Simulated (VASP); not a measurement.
# RuIBr in VASP: relaxation of cell and atoms with LDA

Aim: the relaxation of cell and atoms of RuIBr with LDA.

Everything below comes from runs of VASP 6.6.1. Logs are shortened: lines on timing, memory, paths and dates and some standing lists are left out, and cuts for length are marked.

## (1) The cell of the first run

The cell holds a slab with vacuum, 3 atoms: a = 3.760 Å, b = 3.760 Å, c = 30.965 Å, α = 90.00°, β = 90.00°, γ = 120.00°.

## (2) Relaxation of cell and atoms, LDA

INCAR reads:

```
ALGO = Normal ; DIPOL = 0.5 0.5 0.291
EDIFF = 1E-6 ; EDIFFG = -0.005
ENCUT = 600 ; GGA = CA
IBRION = 2 ; IDIPOL = 3
ISIF = 3 ; ISMEAR = -1
LASPH = True ; LCHARG = False
LDIPOL = True ; LREAL = False
LWAVE = False ; NELM = 100
NSW = 80 ; PREC = Accurate
SIGMA = 0.02
```

KPOINTS reads:

```
k-points
0
Gamma
  12 12 1
```

POSCAR reads:

```
RuIBr
1.0
    3.7604900975      0.0000000000      0.0000000000
   -1.8802450488      3.2566799551      0.0000000000
    0.0000000000      0.0000000000     30.9649853632
Ru Br I
1 1 1
Direct
    0.3333333333      0.6666666667      0.2845756264
    0.6666666667      0.3333333333      0.3460218656
    0.6666666667      0.3333333333      0.2413551243
```

Potentials or basis: VASP PAW LDA potentials, release 64 (Ru_pv, Br, I).

The run is started by

```bash
$ cat potpaw_LDA.64/Ru_pv/POTCAR potpaw_LDA.64/Br/POTCAR potpaw_LDA.64/I/POTCAR > POTCAR
$ mpirun -np 1 vasp_std > vasp.out
```

OUTCAR:

```text
EDIFF = 1E-6
   EDIFFG = -0.005
   ENCUT = 600
   GGA = CA
   IBRION = 2
   ISIF = 3
   ISMEAR = -1
   LASPH = True
   LREAL = False
   NELM = 100
   NSW = 80
   PREC = Accurate

 ion  position               nearest neighbor table
   1  0.333  0.667  0.285-   3 2.55   3 2.55   3 2.55   2 2.89   2 2.89   2 2.89
   2  0.667  0.333  0.346-   1 2.89   1 2.89   1 2.89
   3  0.667  0.333  0.241-   1 2.55   1 2.55   1 2.55

  LATTYP: Found a hexagonal cell.
 ALAT       =     3.7604900975
 C/A-ratio  =     8.2342951478

  Lattice vectors:

 A1 = (   3.7604900975,   0.0000000000,   0.0000000000)
 A2 = (  -1.8802450488,   3.2566799551,   0.0000000000)
 A3 = (   0.0000000000,   0.0000000000,  30.9649853632)

Analysis of symmetry for initial positions (statically):
=====================================================================
 Subroutine PRICEL returns:
 Original cell was already a primitive cell.

 Routine SETGRP: Setting up the symmetry group for a
 hexagonal supercell.

 Subroutine GETGRP returns: Found  6 space group operations
 (whereof  6 operations were pure point group operations)
 out of a pool of 24 trial point group operations.

The static configuration has the point symmetry C_3v.

Analysis of symmetry for dynamics (positions and initial velocities):
=====================================================================
 Subroutine PRICEL returns:
 Original cell was already a primitive cell.

 Routine SETGRP: Setting up the symmetry group for a
 hexagonal supercell.

 Subroutine GETGRP returns: Found  6 space group operations
 (whereof  6 operations were pure point group operations)
 out of a pool of 24 trial point group operations.

The dynamic configuration has the point symmetry C_3v.

 Subroutine INISYM returns: Found  6 space group operations
 (whereof  6 operations are pure point group operations),
 and found     1 'primitive' translations

----------------------------------------------------------------------------------------

                                     Primitive cell

  volume of cell :     379.2193

  direct lattice vectors                    reciprocal lattice vectors
     3.760490097  0.000000000  0.000000000     0.265922785  0.153530592  0.000000000
    -1.880245049  3.256679955  0.000000000     0.000000000  0.307061183  0.000000000
     0.000000000  0.000000000 30.964985363     0.000000000  0.000000000  0.032294541

  length of vectors
     3.760490097  3.760490098 30.964985363     0.307061183  0.307061183  0.032294541

  position of ions in fractional coordinates (direct lattice)
     0.333333333  0.666666667  0.284575626
     0.666666667  0.333333333  0.346021866
     0.666666667  0.333333333  0.241355124

  ion indices of the primitive-cell ions
   primitive index   ion index
                 1           1
                 2           2
                 3           3

----------------------------------------------------------------------------------------

 KPOINTS: k-points

Automatic generation of k-mesh.
 Grid dimensions read from file:
 generate k-points for:   12   12    1

 Generating k-lattice:

  Cartesian coordinates                     Fractional coordinates (reciprocal lattice)
     0.022160232  0.012794216  0.000000000     0.083333333  0.000000000  0.000000000
     0.000000000  0.025588432  0.000000000     0.000000000  0.083333333  0.000000000
     0.000000000  0.000000000  0.032294541     0.000000000  0.000000000  1.000000000

  Length of vectors
     0.025588432  0.025588432  0.032294541

  Shift w.r.t. Gamma in fractional coordinates (k-lattice)
     0.000000000  0.000000000  0.000000000

 Subroutine IBZKPT returns following result:
 ===========================================

 Found     19 irreducible k-points:

 Following reciprocal coordinates:
            Coordinates               Weight
  0.000000  0.000000  0.000000      1.000000
  0.083333 -0.000000  0.000000      6.000000
  0.166667  0.000000  0.000000      6.000000
  0.250000  0.000000  0.000000      6.000000
  0.333333 -0.000000  0.000000      6.000000
  0.416667 -0.000000  0.000000      6.000000
[... 11 lines left out ...]
  0.333333  0.250000  0.000000     12.000000
  0.333333  0.333333  0.000000      2.000000
   k-points           NKPTS =     19   k-points in BZ     NKDIM =     19   number of bands    NBANDS=     18
   number of dos      NEDOS =    301   number of ions     NIONS =      3
   total plane-waves  NPLWV = 225000
   dimension x,y,z NGX =    30 NGY =   30 NGZ =  250
   dimension x,y,z NGXF=    60 NGYF=   60 NGZF=  500
   ions per type =               1   1   1
   NGX,Y,Z   is equivalent  to a cutoff of  13.26, 13.26, 13.42 a.u.
   NGXF,Y,Z  is equivalent  to a cutoff of  26.53, 26.53, 26.84 a.u.
 SYSTEM =  unknown system
   PREC   = accura    normal or accurate (medium, high low for compatibility)
   ISTART =      0    job   : 0-new  1-cont  2-samecut
   ICHARG =      2    charge: 1-file 2-atom 10-const
   ISPIN  =      1    spin polarized calculation?
   LNONCOLLINEAR =      F non collinear calculations
   LSORBIT =      F    spin-orbit coupling
   LASPH  =      T    aspherical Exc in radial PAW
   ENCUT  =  600.0 eV  44.10 Ry    6.64 a.u.   7.51  7.51 61.84*2*pi/ulx,y,z
   NELM   =    100;   NELMIN=  2; NELMDL= -5     # of ELM steps
   EDIFF  = 0.1E-05   stopping-criterion for ELM
   LREAL  =      F    real-space projection
   EDIFFG = -.5E-02   stopping-criterion for IOM
   NSW    =     80    number of steps for IOM
   IBRION =      2    ionic relax: 0-MD 1-quasi-New 2-CG
   NFREE  =      1    steps in history (QN), initial steepest desc. (CG)
   ISIF   =      3    stress and relaxation
   ISYM   =      2    0-nonsym 1-usesym 2-fastsym
   POTIM  = 0.5000    time-step for ionic-motion
   TEBEG  =    0.0;   TEEND  =   0.0 temperature during run
   PSTRESS=    0.0 pullay stress
   NELECT =      28.0000    total number of electrons
   NUPDOWN=      -1.0000    fix difference up-down
   EMIN   =  10.00;   EMAX   =-10.00  energy-range for DOS
   EFERMI =   0.00;   METHOD = LEGACY
   ISMEAR =    -1;   SIGMA  =   0.02  broadening in eV -4-tet -1-fermi 0-gaus
   EFERMI_NEDOS =   21; number of points for ismear=-14 and -15
   IALGO  =     38    algorithm
   IMIX   =      4    mixing-type and parameters
     AMIX     =   0.40;   BMIX     =  1.00
     AMIX_MAG =   1.60;   BMIX_MAG =  1.00
  volume/ion in A,a.u.               =     126.41       853.03
  Fermi-wavevector in a.u.,A,eV,Ry     =   0.686801  1.297865  6.417802  0.471695
  Thomas-Fermi vector in A             =   1.767133
   LORBIT       =      0    0 simple, 1 ext, 2 COOP (PROOUT), +10 PAW based schemes
   GGA     = CA    functional components
   LHFCALC =     F    Hartree Fock is set to
   AEXX    =    0.0000 exact exchange contribution
   IVDW    =     0    specifies the selected vdW correction
   LEPSILON=     F    determine dielectric tensor
   LRPA    =     F    only Hartree local field effects (RPA)
 conjugate gradient relaxation of ions
 non-spin polarized calculation
  energy-cutoff  :      600.00
  volume of cell :      379.22
 maximum number of plane-waves:     12737
   NGX = 15   NGY = 15   NGZ =123

--------------------------------------- Ionic step        1  -------------------------------------------

 number of electron      28.0000008 magnetization

 Free energy of the ion-electron system (eV)
  ---------------------------------------------------
  ext. energy  EPLUGINS =         0.00000000
  ---------------------------------------------------
  free energy    TOTEN  =       -13.57557946 eV

  energy without entropy =      -13.57557932  energy(sigma->0) =      -13.57557939

------------------------ aborting loop because EDIFF is reached ----------------------------------------

  FORCE on cell =-STRESS in cart. coord.  units (eV):
  Direction    XX          YY          ZZ          XY          YZ          ZX
  --------------------------------------------------------------------------------------
  -------------------------------------------------------------------------------------
  Total       -2.7423559     -2.7423559     -2.0724444      0.0000000      0.0000000     -0.0000000
  in kB      -11.5862791    -11.5862791     -8.7559457      0.0000000      0.0000000     -0.0000000
  external PRESSURE =     -10.6428346 kB  Pullay stress =       0.0000000 kB
[... 92 lines left out ...]
  FREE ENERGIE OF THE ION-ELECTRON SYSTEM (eV)
  ---------------------------------------------------
  free  energy   TOTEN  =       -13.6641103673 eV

  energy  without entropy=      -13.6641103573  energy(sigma->0) =      -13.66411036

 dipolmoment           0.000000      0.000000      0.144575 electrons x Angstroem

[... ionic steps 4 to 11 ...]

--------------------------------------- Ionic step       12  -------------------------------------------

 number of electron      27.9999995 magnetization

------------------------ aborting loop because EDIFF is reached ----------------------------------------
[... 69 lines left out ...]
--------------------------------------- Ionic step       14  -------------------------------------------

 number of electron      27.9999995 magnetization

 dipolmoment          -0.000000      0.000000      0.144724 electrons x Angstroem

 Free energy of the ion-electron system (eV)
  ---------------------------------------------------
  ext. energy  EPLUGINS =         0.00000000
  ---------------------------------------------------
  free energy    TOTEN  =       -13.67314572 eV

  energy without entropy =      -13.67314561  energy(sigma->0) =      -13.67314567

 E-fermi :  -2.1733     XC(G=0):  -2.4980

 val. band max:       -2.4121652141   @ k =   0.3333   0.3333   0.0000
 cond. band min:      -1.8992099127   @ k =   0.1667   0.1667   0.0000
 fundamental gap:      0.5129553014
 Fermi energy:        -2.1733278970

 k-point     1 :       0.0000    0.0000    0.0000
  band No.  band energies     occupation
      1     -44.8673      2.00000
      2     -44.5983      2.00000
      3     -44.5983      2.00000
      4     -18.3031      2.00000
      5     -17.3938      2.00000
      6      -8.9754      2.00000
[... 388 lines left out ...]
     17       1.6834      0.00000
     18       2.1237      0.00000

------------------------ aborting loop because EDIFF is reached ----------------------------------------

 vacuum level on the upper side and lower side of the slab       (xc-potential included)         0.999        -1.227

  FORCE on cell =-STRESS in cart. coord.  units (eV):
  Direction    XX          YY          ZZ          XY          YZ          ZX
  --------------------------------------------------------------------------------------
  -------------------------------------------------------------------------------------
  Total       -0.0042946     -0.0042946      0.0023485      0.0000000      0.0000000      0.0000000
  in kB       -0.0194407     -0.0194407      0.0106313      0.0000000      0.0000000      0.0000000
  external PRESSURE =      -0.0094167 kB  Pullay stress =       0.0000000 kB
[... 18 lines left out ...]
  FREE ENERGIE OF THE ION-ELECTRON SYSTEM (eV)
  ---------------------------------------------------
  free  energy   TOTEN  =       -13.6731457184 eV

  energy  without entropy=      -13.6731456126  energy(sigma->0) =      -13.67314567

 reached required accuracy - stopping structural energy minimisation

 vacuum level on the upper side and lower side of the slab         3.315         1.053
```

Wall time 12 min (1 thread of AMD EPYC 9R45 (Zen 5), shared host); peak memory 0.52 GiB.

What came out:

```yaml
Free_energy: -13.6731 eV
Relaxed_cell: a = 3.658 Å, b = 3.658 Å, c = 30.543 Å, α = 90.00°, β = 90.00°, γ = 120.00°
Space_group_after_relaxing_to_0.1_Å: P3m1 (No. 156)
Energy_gained_by_relaxing: 32.5 meV/atom
Ionic_steps: 14
Band_gap_on_the_k_mesh: 0.51 eV (least direct gap 0.57 eV)
```

Forces in eV/Å, atoms in the order of the input:
```
Ru   0.000  0.000  0.001
Br   0.000  0.000  0.001
I    0.000  0.000 -0.002
```

The path:
| step | energy change (eV) | largest force (eV/Å) | pressure (GPa) | volume (Å³) |
| --- | --- | --- | --- | --- |
| 1 | 0.0000 | 0.7886 | -1.06 | 379.22 |
| 2 | 0.0453 | 2.1480 | 1.60 | 334.96 |
| 3 | -0.0885 | 0.4622 | -0.07 | 358.06 |
| 4 | -0.0885 | 0.4794 | -0.05 | 357.64 |
| 5 | -0.0974 | 0.0622 | 0.01 | 353.42 |
| 6 | -0.0975 | 0.0153 | 0.01 | 353.89 |
| 7 | -0.0976 | 0.0074 | -0.01 | 354.11 |
| 8 | -0.0976 | 0.0069 | -0.01 | 354.07 |
| 9 | -0.0976 | 0.0066 | -0.01 | 354.04 |
| 10 | -0.0976 | 0.0107 | 0.00 | 353.96 |
| 11 | -0.0976 | 0.0077 | 0.00 | 354.00 |
| 12 | -0.0976 | 0.0066 | 0.00 | 354.02 |
| 13 | -0.0976 | 0.0063 | -0.01 | 354.03 |
| 14 | -0.0976 | 0.0023 | 0.00 | 353.93 |

Final structure:
```yaml
crystal:
  lattice:
    - [3.65795, 0.00000, 0.00000]
    - [-1.82898, 3.16788, 0.00000]
    - [0.00000, 0.00000, 30.54327]
  atoms:
    - { symbol: Ru, position: [0.33333, 0.66667, 0.28496] }
    - { symbol: Br, position: [0.66667, 0.33333, 0.34551] }
    - { symbol: I, position: [0.66667, 0.33333, 0.24149] }
```

Caveat: spin-orbit coupling is left out, which moves the levels of the heavy elements.

A closer look at the VASP input:

A setting needs another look in the VASP run above. ISIF = 3 relaxes the whole cell, including the vector across the vacuum. That length has no physical value to relax to, so the relaxed volume means nothing, and if the vacuum shrinks the periodic images begin to interact. Only the in-plane vectors should relax.

The run was repeated with this line in the INCAR, all else as before:

```
LATTICE_CONSTRAINTS = .TRUE. .TRUE. .FALSE.
```

|  | first run | second run |
| --- | --- | --- |
| length of the vector across the vacuum (Å) | 30.543 | 30.965 |
| relaxed length of the first cell vector (Å) | 3.658 | 3.657 |
| relaxed length of the second cell vector (Å) | 3.658 | 3.657 |
| gap on the k mesh (eV) | 0.51 | 0.51 |

The first run's third vector and volume are artefacts of the relaxation. The in-plane vectors agree to 0.002 Å, so those stand.

Both runs used VASP 6.6.1, the later one in a build with local bug fixes that don't change this comparison. The second took 15 min on one core of an Intel Xeon Platinum 8375C, on a shared host.
